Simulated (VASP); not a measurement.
# Al2GaP3 in VASP: notebook, part 2 of 2

VASP 6.6.1. Earlier steps stand in the parts before.

## (3) Relaxation of cell and atoms, PBE

This run uses another cell than the first one, of 22.16 Å³/atom, 1.130 times its volume.

File INCAR:

```
SYSTEM = Al2GaP3
ALGO = Fast
EDIFF = 1E-4
EDIFFG = -0.08
ENCUT = 520
GGA = PE
IBRION = 2
ISIF = 3
ISMEAR = 0
LASPH = .True.
LCHARG = .False.
LREAL = .False.
LWAVE = .False.
NELM = 60
NSW = 24
PREC = Normal
SIGMA = 0.15
```

File KPOINTS:

```
k-points
0
Gamma
  4 4 2
  0 0 0
```

File POSCAR:

```
Al2GaP3
1.0
    3.3644464600      0.0000000000      0.0000000000
    0.0000000000      3.3644464600      0.0000000000
    0.0000000000      0.0000000000     11.7448388900
Al Ga P
2 1 3
Direct
    0.0000000000      0.0000000000      0.0241090300
    0.5000000000      0.5000000000      0.4912769800
    0.5000000000      0.5000000000      0.1515834800
    0.0000000000      0.0000000000      0.6514509300
    0.0000000000      0.0000000000      0.3293667700
    0.5000000000      0.5000000000      0.8522117700
```

Potentials or basis: VASP PAW PBE potentials, release 64 (Al, Ga_d, P).

Command:

```sh
> cat potpaw_PBE.64/Al/POTCAR potpaw_PBE.64/Ga_d/POTCAR potpaw_PBE.64/P/POTCAR > POTCAR
> mpirun -np 1 vasp_std > vasp.out
```

OUTCAR:

```text
SYSTEM = Al2GaP3
   EDIFF = 1E-4
   EDIFFG = -0.08
   ENCUT = 520
   GGA = PE
   IBRION = 2
   ISIF = 3
   ISMEAR = 0
   LASPH = .True.
   LREAL = .False.
   NELM = 60
   NSW = 24
   PREC = Normal

 ion  position               nearest neighbor table
   1  0.000  0.000  0.024-   3 2.81   3 2.81   3 2.81   3 2.81   6 3.12   6 3.12   6 3.12   6 3.12

   2  0.500  0.500  0.491-   4 3.03   4 3.03   4 3.03   4 3.03   5 3.05   5 3.05   5 3.05   5 3.05

   3  0.500  0.500  0.152-   1 2.81   1 2.81   1 2.81   1 2.81
   4  0.000  0.000  0.651-   2 3.03   2 3.03   2 3.03   2 3.03
   5  0.000  0.000  0.329-   2 3.05   2 3.05   2 3.05   2 3.05
   6  0.500  0.500  0.852-   1 3.12   1 3.12   1 3.12   1 3.12

  LATTYP: Found a simple tetragonal cell.
 ALAT       =     3.3644464600
 C/A-ratio  =     3.4908681204

  Lattice vectors:

[... 587 lines left out ...]
  energy  without entropy=      -25.1562582634  energy(sigma->0) =      -25.16915476

[... ionic steps 4 to 14 ...]

--------------------------------------- Ionic step       15  -------------------------------------------

 number of electron      34.0000011 magnetization

------------------------ aborting loop because EDIFF is reached ----------------------------------------
[... 75 lines left out ...]
--------------------------------------- Ionic step       17  -------------------------------------------

 number of electron      33.9999997 magnetization

 Free energy of the ion-electron system (eV)
  ---------------------------------------------------
  ext. energy  EPLUGINS =         0.00000000
  ---------------------------------------------------
  free energy    TOTEN  =       -25.98601922 eV

  energy without entropy =      -25.95659041  energy(sigma->0) =      -25.97130481

 E-fermi :   7.9736     XC(G=0): -10.7617

 val. band max:        7.8439100439   @ k =   0.5000   0.5000   0.0000
 cond. band min:       7.9879552819   @ k =   0.5000   0.2500   0.5000
 fundamental gap:      0.1440452379
 Fermi energy:         7.9736090672

 k-point     1 :       0.0000    0.0000    0.0000
  band No.  band energies     occupation
      1      -7.5055      2.00000
      2      -7.3836      2.00000
      3      -7.2475      2.00000
      4      -7.2475      2.00000
      5      -7.2060      2.00000
      6      -6.2637      2.00000
[... 310 lines left out ...]
  FREE ENERGIE OF THE ION-ELECTRON SYSTEM (eV)
  ---------------------------------------------------
  free  energy   TOTEN  =       -25.9860192167 eV

  energy  without entropy=      -25.9565904082  energy(sigma->0) =      -25.97130481

 reached required accuracy - stopping structural energy minimisation
```

OSZICAR:

```text
N       E                     dE             d eps       ncg     rms          rms(c)
DAV:   1     0.180686970418E+03    0.18069E+03   -0.14194E+04   509   0.165E+03
DAV:   2    -0.509455512823E+00   -0.18120E+03   -0.17512E+03   564   0.353E+02
DAV:   3    -0.214988628549E+02   -0.20989E+02   -0.19631E+02   673   0.945E+01
[... 128 lines left out ...]
DAV:   1    -0.259906466530E+02   -0.77278E-02   -0.64750E-01   534   0.502E+00    0.534E-01
RMM:   2    -0.259880402433E+02    0.26064E-02   -0.28947E-02   596   0.138E+00    0.296E-01
RMM:   3    -0.259859644867E+02    0.20758E-02   -0.70345E-03   632   0.630E-01    0.762E-02
RMM:   4    -0.259860070245E+02   -0.42538E-04   -0.17310E-03   580   0.303E-01    0.370E-02
RMM:   5    -0.259860192167E+02   -0.12192E-04   -0.32571E-04   384   0.173E-01
  17 F= -.25986019E+02 E0= -.25971305E+02  d E =-.319759E-02
```

Wall time 2.3 min (1 thread of Intel Xeon Platinum 8488C (Sapphire Rapids), shared host); peak memory 0.2 GiB.

Results:

- Free energy: -25.9860 eV
- Relaxed volume: 16.34 Å³/atom
- Relaxed cell: a = 2.921 Å, b = 2.921 Å, c = 11.492 Å, α = 90.00°, β = 90.00°, γ = 90.00°
- Space group after relaxing (to 0.05 Å): P4mm (No. 99)
- Energy gained by relaxing: 532.6 meV/atom
- Ionic steps: 17
- Pressure after relaxing: 0.3 GPa
- Largest force after relaxing: 0.061 eV/Å

Forces in eV/Å, atoms in the order of the input:
```
Al   0.000  0.000  0.018
Al   0.000  0.000  0.035
Ga   0.000  0.000 -0.041
P    0.000  0.000 -0.061
P    0.000  0.000 -0.010
P    0.000  0.000  0.059
```

Stress tensor (GPa, compression positive):
```
0.33 0.00 0.00
0.00 0.33 0.00
0.00 0.00 0.22
```

Step by step:
| step | energy change (eV) | largest force (eV/Å) | pressure (GPa) | volume (Å³) |
| --- | --- | --- | --- | --- |
| 1 | 0.0000 | 1.3458 | -13.26 | 132.95 |
| 2 | -2.2545 | 2.2283 | -4.24 | 100.69 |
| 3 | -2.3918 | 2.3781 | 1.58 | 93.40 |
| 4 | -2.7741 | 1.4592 | 3.20 | 92.07 |
| 5 | -2.9328 | 0.9362 | 6.03 | 90.61 |
| 6 | -3.1366 | 0.4808 | 0.03 | 97.06 |
| 7 | -3.1387 | 0.4579 | -0.96 | 97.85 |
| 8 | -3.1385 | 0.4782 | -0.31 | 97.57 |
| 9 | -3.1650 | 0.2772 | -0.29 | 97.27 |
| 10 | -3.1710 | 0.2227 | -0.08 | 97.08 |
| 11 | -3.1779 | 0.1016 | 0.20 | 96.90 |
| 12 | -3.1847 | 0.1076 | 0.57 | 96.84 |
| 13 | -3.1861 | 0.0611 | 0.62 | 96.74 |
| 14 | -3.1919 | 0.0812 | -0.14 | 97.73 |
| 15 | -3.1922 | 0.0739 | 0.20 | 97.80 |
| 16 | -3.1926 | 0.0810 | -0.30 | 97.95 |
| 17 | -3.1958 | 0.0611 | 0.30 | 98.05 |

Final structure:
```yaml
crystal:
  lattice:
    - [2.92098, 0.00000, 0.00000]
    - [0.00000, 2.92098, 0.00000]
    - [0.00000, 0.00000, 11.49172]
  atoms:
    - { symbol: Al, position: [0.00000, 0.00000, 0.98393] }
    - { symbol: Al, position: [0.50000, 0.50000, 0.50071] }
    - { symbol: Ga, position: [0.50000, 0.50000, 0.17763] }
    - { symbol: P, position: [0.00000, 0.00000, 0.63354] }
    - { symbol: P, position: [0.00000, 0.00000, 0.34580] }
    - { symbol: P, position: [0.50000, 0.50000, 0.85839] }
```

Levels at points of the mesh, in eV from the Fermi level:
```
           k point  band 13  band 14  band 15  band 16  band 17  band 18  band 19  band 20  band 21
(0.00, 0.00, 0.00)     0.83     0.83     1.20     1.20     1.86     1.86     1.92     4.13     4.13
(0.50, 0.00, 0.00)    -4.91    -3.66    -3.48    -0.50     0.29     1.47     1.95     2.74     2.94
(0.50, 0.50, 0.00)    -4.19    -4.19    -2.75    -2.22    -1.87    -1.05    -0.84    -0.84    -0.13
(0.00, 0.00, 0.50)     0.28     0.86     0.86     1.13     1.13     1.91     1.91     4.16     4.52
(0.50, 0.00, 0.50)    -5.43    -2.63    -2.56    -1.84    -1.02     2.74     2.79     2.94     3.48
(0.50, 0.50, 0.50)    -4.05    -4.05    -2.83    -2.06    -1.45    -1.22    -1.18    -1.12    -1.12
```

Caveat: the k mesh is coarse (spacing up to 0.47 Å⁻¹), so the values aren't converged; the volume moved by over 15 % at a fixed basis, so the end points are rough; the bands computed are all filled at some k points, so no gap is given; the relaxation stopped at a loose force limit of 0.08 eV/Å, so its end isn't a converged minimum.

## (4) Relaxation of cell and atoms, PBE

This run uses another cell than the first one, of 20.34 Å³/atom, 1.037 times its volume.

INCAR is that of step 3.

File KPOINTS:

```
k-points
0
Gamma
  5 5 5
  0 0 0
```

File POSCAR:

```
Al2GaP3
1.0
   -1.9300000000      1.9300000000      8.1900000000
    1.9300000000     -1.9300000000      8.1900000000
    1.9300000000      1.9300000000     -8.1900000000
Al Ga P
2 1 3
Direct
    0.3333000000      0.3333000000      0.0000000000
    0.6667000000      0.6667000000      0.0000000000
    0.0000000000      0.0000000000      0.0000000000
    0.9167000000      0.4167000000      0.5000000000
    0.5833000000      0.0833000000      0.5000000000
    0.2500000000      0.7500000000      0.5000000000
```

Potentials or basis: VASP PAW PBE potentials, release 64 (Al, Ga_d, P).

Command:

```sh
> cat potpaw_PBE.64/Al/POTCAR potpaw_PBE.64/Ga_d/POTCAR potpaw_PBE.64/P/POTCAR > POTCAR
> mpirun -np 1 vasp_std > vasp.out
```

OUTCAR:

```text
SYSTEM = Al2GaP3
   EDIFF = 1E-4
   EDIFFG = -0.08
   ENCUT = 520
   GGA = PE
   IBRION = 2
   ISIF = 3
   ISMEAR = 0
   LASPH = .True.
   LREAL = .False.
   NELM = 60
   NSW = 24
   PREC = Normal

 ion  position               nearest neighbor table
   1  0.333  0.333  0.000-   6 2.36   6 2.36   4 2.36   4 2.36
   2  0.667  0.667  0.000-   6 2.36   6 2.36   5 2.36   5 2.36
   3  0.000  0.000  0.000-   5 2.36   4 2.36   5 2.36   4 2.36
   4  0.917  0.417  0.500-   3 2.36   3 2.36   1 2.36   1 2.36
   5  0.583  0.083  0.500-   3 2.36   3 2.36   2 2.36   2 2.36
   6  0.250  0.750  0.500-   1 2.36   2 2.36   1 2.36   2 2.36

  LATTYP: Found a body centered tetragonal cell.
 ALAT       =     3.8600000000
 C/A-ratio  =     4.2435233161

  Lattice vectors:

 A1 = (  -1.9300000000,   1.9300000000,   8.1900000000)
 A2 = (   1.9300000000,  -1.9300000000,   8.1900000000)
 A3 = (   1.9300000000,   1.9300000000,  -8.1900000000)

Analysis of symmetry for initial positions (statically):
=====================================================================
 Subroutine PRICEL returns:
 Original cell was already a primitive cell.

 Routine SETGRP: Setting up the symmetry group for a
 body centered tetragonal supercell.

 Subroutine GETGRP returns: Found  8 space group operations
 (whereof  8 operations were pure point group operations)
 out of a pool of 16 trial point group operations.

The static configuration has the point symmetry D_2d.

Analysis of symmetry for dynamics (positions and initial velocities):
=====================================================================
 Subroutine PRICEL returns:
 Original cell was already a primitive cell.

 Routine SETGRP: Setting up the symmetry group for a
 body centered tetragonal supercell.

 Subroutine GETGRP returns: Found  8 space group operations
 (whereof  8 operations were pure point group operations)
 out of a pool of 16 trial point group operations.

The dynamic configuration has the point symmetry D_2d.

 Subroutine INISYM returns: Found  8 space group operations
 (whereof  8 operations are pure point group operations),
 and found     1 'primitive' translations

----------------------------------------------------------------------------------------

                                     Primitive cell

  volume of cell :     122.0277

  direct lattice vectors                    reciprocal lattice vectors
    -1.930000000  1.930000000  8.190000000     0.000000000  0.259067358  0.061050061
     1.930000000 -1.930000000  8.190000000     0.259067358  0.000000000  0.061050061
     1.930000000  1.930000000 -8.190000000     0.259067358  0.259067358  0.000000000

  length of vectors
     8.632838467  8.632838467  8.632838467     0.266163494  0.266163494  0.366376571

  position of ions in fractional coordinates (direct lattice)
     0.333300000  0.333300000  0.000000000
     0.666700000  0.666700000  0.000000000
     0.000000000  0.000000000  0.000000000
     0.916700000  0.416700000  0.500000000
     0.583300000  0.083300000  0.500000000
     0.250000000  0.750000000  0.500000000

  ion indices of the primitive-cell ions
   primitive index   ion index
                 1           1
                 2           2
                 3           3
                 4           4
                 5           5
                 6           6

----------------------------------------------------------------------------------------

 KPOINTS: k-points

Automatic generation of k-mesh.
 Grid dimensions read from file:
 generate k-points for:    5    5    5

 Generating k-lattice:

  Cartesian coordinates                     Fractional coordinates (reciprocal lattice)
     0.000000000  0.051813472  0.012210012     0.200000000 -0.000000000  0.000000000
     0.051813472  0.000000000  0.012210012    -0.000000000  0.200000000  0.000000000
     0.051813472  0.051813472  0.000000000     0.000000000  0.000000000  0.200000000

  Length of vectors
     0.053232699  0.053232699  0.073275314

  Shift w.r.t. Gamma in fractional coordinates (k-lattice)
     0.000000000  0.000000000  0.000000000

 Subroutine IBZKPT returns following result:
 ===========================================

 Found     18 irreducible k-points:

 Following reciprocal coordinates:
            Coordinates               Weight
  0.000000  0.000000  0.000000      1.000000
  0.200000  0.000000  0.000000      8.000000
  0.400000  0.000000  0.000000      8.000000
  0.200000  0.200000  0.000000      8.000000
  0.400000  0.200000  0.000000     16.000000
 -0.400000  0.200000  0.000000     16.000000
[... 10 lines left out ...]
 -0.400000  0.400000  0.400000      4.000000
 -0.400000 -0.400000  0.400000      2.000000
   k-points           NKPTS =     18   k-points in BZ     NKDIM =     18   number of bands    NBANDS=     21
   number of dos      NEDOS =    301   number of ions     NIONS =      6
   total plane-waves  NPLWV = 110592
   dimension x,y,z NGX =    48 NGY =   48 NGZ =   48
   dimension x,y,z NGXF=    96 NGYF=   96 NGZF=   96
   ions per type =               2   1   3
   NGX,Y,Z   is equivalent  to a cutoff of   9.24,  9.24,  9.24 a.u.
   NGXF,Y,Z  is equivalent  to a cutoff of  18.49, 18.49, 18.49 a.u.
 SYSTEM =  Al2GaP3
   PREC   = normal    normal or accurate (medium, high low for compatibility)
   ISTART =      0    job   : 0-new  1-cont  2-samecut
   ICHARG =      2    charge: 1-file 2-atom 10-const
   ISPIN  =      1    spin polarized calculation?
   LNONCOLLINEAR =      F non collinear calculations
   LSORBIT =      F    spin-orbit coupling
   LASPH  =      T    aspherical Exc in radial PAW
   ENCUT  =  520.0 eV  38.22 Ry    6.18 a.u.  16.05 16.05 16.05*2*pi/ulx,y,z
   NELM   =     60;   NELMIN=  2; NELMDL= -5     # of ELM steps
   EDIFF  = 0.1E-03   stopping-criterion for ELM
   LREAL  =      F    real-space projection
   EDIFFG = -.8E-01   stopping-criterion for IOM
   NSW    =     24    number of steps for IOM
   IBRION =      2    ionic relax: 0-MD 1-quasi-New 2-CG
   NFREE  =      1    steps in history (QN), initial steepest desc. (CG)
   ISIF   =      3    stress and relaxation
   ISYM   =      2    0-nonsym 1-usesym 2-fastsym
   POTIM  = 0.5000    time-step for ionic-motion
   TEBEG  =    0.0;   TEEND  =   0.0 temperature during run
   PSTRESS=    0.0 pullay stress
   NELECT =      34.0000    total number of electrons
   NUPDOWN=      -1.0000    fix difference up-down
   EMIN   =  10.00;   EMAX   =-10.00  energy-range for DOS
   EFERMI =   0.00;   METHOD = LEGACY
   ISMEAR =     0;   SIGMA  =   0.15  broadening in eV -4-tet -1-fermi 0-gaus
   EFERMI_NEDOS =   21; number of points for ismear=-14 and -15
   IALGO  =     68    algorithm
   IMIX   =      4    mixing-type and parameters
     AMIX     =   0.40;   BMIX     =  1.00
     AMIX_MAG =   1.60;   BMIX_MAG =  1.00
  volume/ion in A,a.u.               =      20.34       137.25
  Fermi-wavevector in a.u.,A,eV,Ry     =   1.069256  2.020601 15.555651  1.143308
  Thomas-Fermi vector in A             =   2.204930
   LORBIT       =      0    0 simple, 1 ext, 2 COOP (PROOUT), +10 PAW based schemes
   GGA     = PE    functional components
   LHFCALC =     F    Hartree Fock is set to
   AEXX    =    0.0000 exact exchange contribution
   IVDW    =     0    specifies the selected vdW correction
   LEPSILON=     F    determine dielectric tensor
   LRPA    =     F    only Hartree local field effects (RPA)
 conjugate gradient relaxation of ions
 non-spin polarized calculation
 RMM-DIIS sequential band-by-band and
 Gauss-broadening in eV      SIGMA  =   0.15
  energy-cutoff  :      520.00
  volume of cell :      122.03
 maximum number of plane-waves:      3298
   NGX = 31   NGY = 31   NGZ = 31

--------------------------------------- Ionic step        1  -------------------------------------------

 number of electron      34.0000011 magnetization

 Free energy of the ion-electron system (eV)
  ---------------------------------------------------
  ext. energy  EPLUGINS =         0.00000000
  ---------------------------------------------------
  free energy    TOTEN  =       -29.81588171 eV

  energy without entropy =      -29.81588171  energy(sigma->0) =      -29.81588171

------------------------ aborting loop because EDIFF is reached ----------------------------------------

  FORCE on cell =-STRESS in cart. coord.  units (eV):
  Direction    XX          YY          ZZ          XY          YZ          ZX
  --------------------------------------------------------------------------------------
  -------------------------------------------------------------------------------------
  Total        1.7167692      1.7167692      1.4398845      0.0000000     -0.0000000      0.0000000
  in kB       22.5405232     22.5405232     18.9051321      0.0000000     -0.0000000      0.0000000
  external PRESSURE =      21.3287262 kB  Pullay stress =       0.0000000 kB
[... 65 lines left out ...]
  energy  without entropy=      -29.8335371375  energy(sigma->0) =      -29.83353714

--------------------------------------- Ionic step        3  -------------------------------------------

 number of electron      33.9999995 magnetization

 Free energy of the ion-electron system (eV)
  ---------------------------------------------------
  ext. energy  EPLUGINS =         0.00000000
  ---------------------------------------------------
  free energy    TOTEN  =       -29.83851474 eV

  energy without entropy =      -29.83851474  energy(sigma->0) =      -29.83851474

 E-fermi :   4.9760     XC(G=0):  -9.2997

 val. band max:        4.3480422853   @ k =   0.0000   0.0000   0.0000
 cond. band min:       6.0213292349   @ k =  -0.4000  -0.4000   0.4000
 fundamental gap:      1.6732869496
 Fermi energy:         4.9759695707

 k-point     1 :       0.0000    0.0000    0.0000
  band No.  band energies     occupation
      1      -9.9325      2.00000
      2      -9.8528      2.00000
      3      -9.8528      2.00000
      4      -9.8076      2.00000
      5      -9.7787      2.00000
      6      -7.3317      2.00000
[... 454 lines left out ...]
  FREE ENERGIE OF THE ION-ELECTRON SYSTEM (eV)
  ---------------------------------------------------
  free  energy   TOTEN  =       -29.8385147365 eV

  energy  without entropy=      -29.8385147365  energy(sigma->0) =      -29.83851474

 reached required accuracy - stopping structural energy minimisation
```

It took 1.9 min on 1 thread of Intel Xeon Platinum 8488C (Sapphire Rapids), shared host; peak memory 0.35 GiB.

Results:

```
Free energy                            : -29.8385 eV
Relaxed volume                         : 20.89 Å³/atom
Relaxed cell                           : a = 8.702 Å, b = 8.702 Å, c = 8.702 Å, α = 154.13°, β = 154.13°, γ = 36.91°
Space group after relaxing (to 0.05 Å) : I-4m2 (No. 119)
Energy gained by relaxing              : 3.8 meV/atom
Ionic steps                            : 3
Pressure after relaxing                : -0.2 GPa
Largest force after relaxing           : 0.045 eV/Å
Band gap on the k mesh                 : 1.67 eV, indirect (least direct gap 1.83 eV)
```

Forces on the atoms (eV/Å):
```
Al   0.000  0.000  0.004
Al   0.000  0.000 -0.004
Ga   0.000  0.000  0.000
P    0.000  0.000 -0.045
P    0.000  0.000  0.045
P    0.000  0.000  0.000
```

The path:
```tsv
step	energy change (eV)	largest force (eV/Å)	pressure (GPa)	volume (Å³)
1	0.0000	0.0942	2.13	122.03
2	-0.0177	0.0330	-1.36	126.87
3	-0.0226	0.0452	-0.16	125.32
```

Final structure:
```xyz
6
Lattice="-1.9482 1.9482 8.2547 1.9482 -1.9482 8.2547 1.9482 1.9482 -8.2547" Properties=species:S:1:pos:R:3 pbc="T T T"
Al    0.0000    0.0000    5.5042
Al    0.0000    0.0000   11.0051
Ga    0.0000    0.0000    0.0000
P     0.0000    1.9482    6.8763
P     0.0000    1.9482    1.3784
P     1.9482    0.0000    4.1273
```

Levels at points of the mesh, in eV from the valence-band top:
```tsv
k point	band 13	band 14	band 15	band 16	band 17	band 18	band 19	band 20	band 21
(0.00, 0.00, 0.00)	-1.79	-1.79	-0.02	0.00	0.00	1.83	2.27	2.56	3.13
```

Caveat: the k mesh is coarse (spacing up to 0.46 Å⁻¹), so the values aren't converged; an odd mesh through Γ misses points on the zone boundary, where band edges often lie; the relaxation stopped at a loose force limit of 0.08 eV/Å, so its end isn't a converged minimum.

Follow-up:

There is a warning in the output of one of the VASP runs behind these results (Al2GaP3, PBE, 4×4×2 mesh):

```
Your highest band is occupied at some k-points! Unless you are
performing a calculation for an insulator or semiconductor, without
unoccupied bands, you have included TOO FEW BANDS!! Please increase
the parameter NBANDS in file INCAR to ensure that the highest band
is unoccupied at all k-points. It is always recommended to include
a few unoccupied bands to accelerate the convergence of
molecular-dynamics runs (even for insulators or semiconductors),
since the presence of unoccupied bands improves wavefunction
prediction and helps to suppress 'band-crossings'.
```

With 21 bands the highest one wasn't always empty. A run without an empty band can't tell whether further states should be occupied, and if they should, its results are off.

The run was repeated with this line in the INCAR, and nothing else changed:

```
NBANDS = 30
```

The warning no longer appears.

|  | first run | second run |
| --- | --- | --- |
| energy per atom, σ → 0 (eV) | -4.3286 | -4.3278 |
| relaxed volume per atom (Å³) | 16.34 | 16.19 |
| relaxed length of the first cell vector (Å) | 2.921 | 2.919 |

The relaxed cell differs a little between the runs, which may also reflect where each relaxation stopped.

Both runs used VASP 6.6.1, the later one in a build with local bug fixes that don't change this comparison. The second took 173 s on one core of an Intel Xeon Platinum 8375C, on a shared host.
